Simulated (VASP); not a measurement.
Input of a VASP 6.6.1 run:

File POSCAR:

```
BaTiO3
1.0
    3.9940965204      0.0000000000      0.0000000000
    0.0000000000      3.9940965204      0.0000000000
    0.0000000000      0.0000000000      3.9940965204
Ba Ti O
1 1 3
Direct
    0.0000000000      0.0000000000      0.0000000000
    0.5000000000      0.5000000000      0.5000000000
    0.5000000000      0.5000000000      0.0000000000
    0.5000000000      0.0000000000      0.5000000000
    0.0000000000      0.5000000000      0.5000000000
```

INCAR.step1

```
SYSTEM = BaTiO3
PREC = Accurate
ENCUT = 500
EDIFF = 1E-8
ISMEAR = 0
SIGMA = 0.01
LREAL = .False.
LASPH = .True.
NELM = 100
ALGO = Normal
LWAVE = .True.
LCHARG = .False.
METAGGA = R2SCAN
LMIXTAU = .True.
```

File INCAR.step2:

```
SYSTEM = BaTiO3
PREC = Accurate
ENCUT = 500
EDIFF = 1E-8
ISMEAR = 0
SIGMA = 0.01
LREAL = .False.
LASPH = .True.
NELM = 1
ALGO = Exact
LWAVE = .True.
LCHARG = .False.
METAGGA = R2SCAN
LMIXTAU = .True.
NBANDS = 50
LOPTICS = .True.
ISTART = 1
```

The input INCAR.step3:

```
SYSTEM = BaTiO3
PREC = Accurate
ENCUT = 500
EDIFF = 1E-8
ISMEAR = 0
SIGMA = 0.01
LREAL = .False.
LASPH = .True.
ALGO = EVGW0
LWAVE = .False.
LCHARG = .False.
METAGGA = R2SCAN
LMIXTAU = .True.
NELMGW = 1
NBANDS = 50
ENCUTGW = 60.0
NOMEGA = 48
PRECFOCK = Fast
ISTART = 1
NBANDSGW = 28
```

KPOINTS

```
Automatic mesh
0
Gamma
  2 2 2
  0 0 0
```

Potentials or basis: VASP PAW PBE potentials, release 64 (Ba_sv_GW, Ti_sv_GW, O_GW).

Command:

```sh
$ cat potpaw_PBE.64/Ba_sv_GW/POTCAR potpaw_PBE.64/Ti_sv_GW/POTCAR potpaw_PBE.64/O_GW/POTCAR > POTCAR
$ cp INCAR.step1 INCAR
$ mpirun -np 1 vasp_std > vasp.out
$ cp INCAR.step2 INCAR
$ mpirun -np 1 vasp_std > vasp.out
$ cp INCAR.step3 INCAR
$ mpirun -np 1 vasp_std > vasp.out
```

**Question.** What does it give for the quasiparticle gap?

**Answer.** 3.08 eV.

**Question.** Estimate the least direct quasiparticle gap.

**Answer.** 3.24 eV.

**Question.** Predict the band gap on the k mesh, mean-field level.

**Answer.** 1.77 eV, indirect (least direct gap 1.90 eV).

Caveat: the k points lie up to 0.79 Å⁻¹ apart; screening cutoff and mesh are small and nothing is extrapolated, so the quasiparticle values aren't converged; spin-orbit coupling is left out, which moves the levels of the heavy elements. A k mesh can miss the band edges.

The VASP run behind this (5 atoms in its input) took 2.7 min of wall time on one MPI rank of Intel Xeon 6975P-C (Granite Rapids). The host was shared, so the time is rough.

A closer look at the VASP input:

The output of the VASP run above holds a warning:

```
Automatic setting of frequency mesh for GW failed. Frequency mesh
properly not suitable for determining QP energies. Consider
increasing number of kpoints.
```

The frequency grid, with NOMEGA = 48 and OMEGAMAX left to VASP, is too coarse for a Kohn–Sham gap of 1.77 eV. The warning speaks of k-points, but it appears when OMEGAMAX/NOMEGA is more than about half the Kohn–Sham gap, and a denser frequency grid ends it on the same k mesh.

The run was repeated with these lines in the INCAR, and nothing else changed:

```
NOMEGA = 96
OMEGAMAX = 30
```

The warning no longer appears. A third run, with NOMEGA = 192, tests whether that is enough.

|  | first run | second run | third run |
| --- | --- | --- | --- |
| quasiparticle gap (eV) | 3.08 | 2.85 | 2.83 |
| least direct quasiparticle gap (eV) | 3.24 | 3.01 | 2.99 |

The coarse grid made the gap 0.23 eV wider than the second run's. Refining further moves it by only 0.02 eV, so about 2.83 eV is the value to keep from these settings. The k mesh, the bands and the response cutoff are unchanged, so this says nothing about their convergence.

All runs used VASP 6.6.1, the later ones in a build with local bug fixes that don't change this comparison. The second took 106 s on one core of an Intel Xeon 6975P-C, on a shared host.
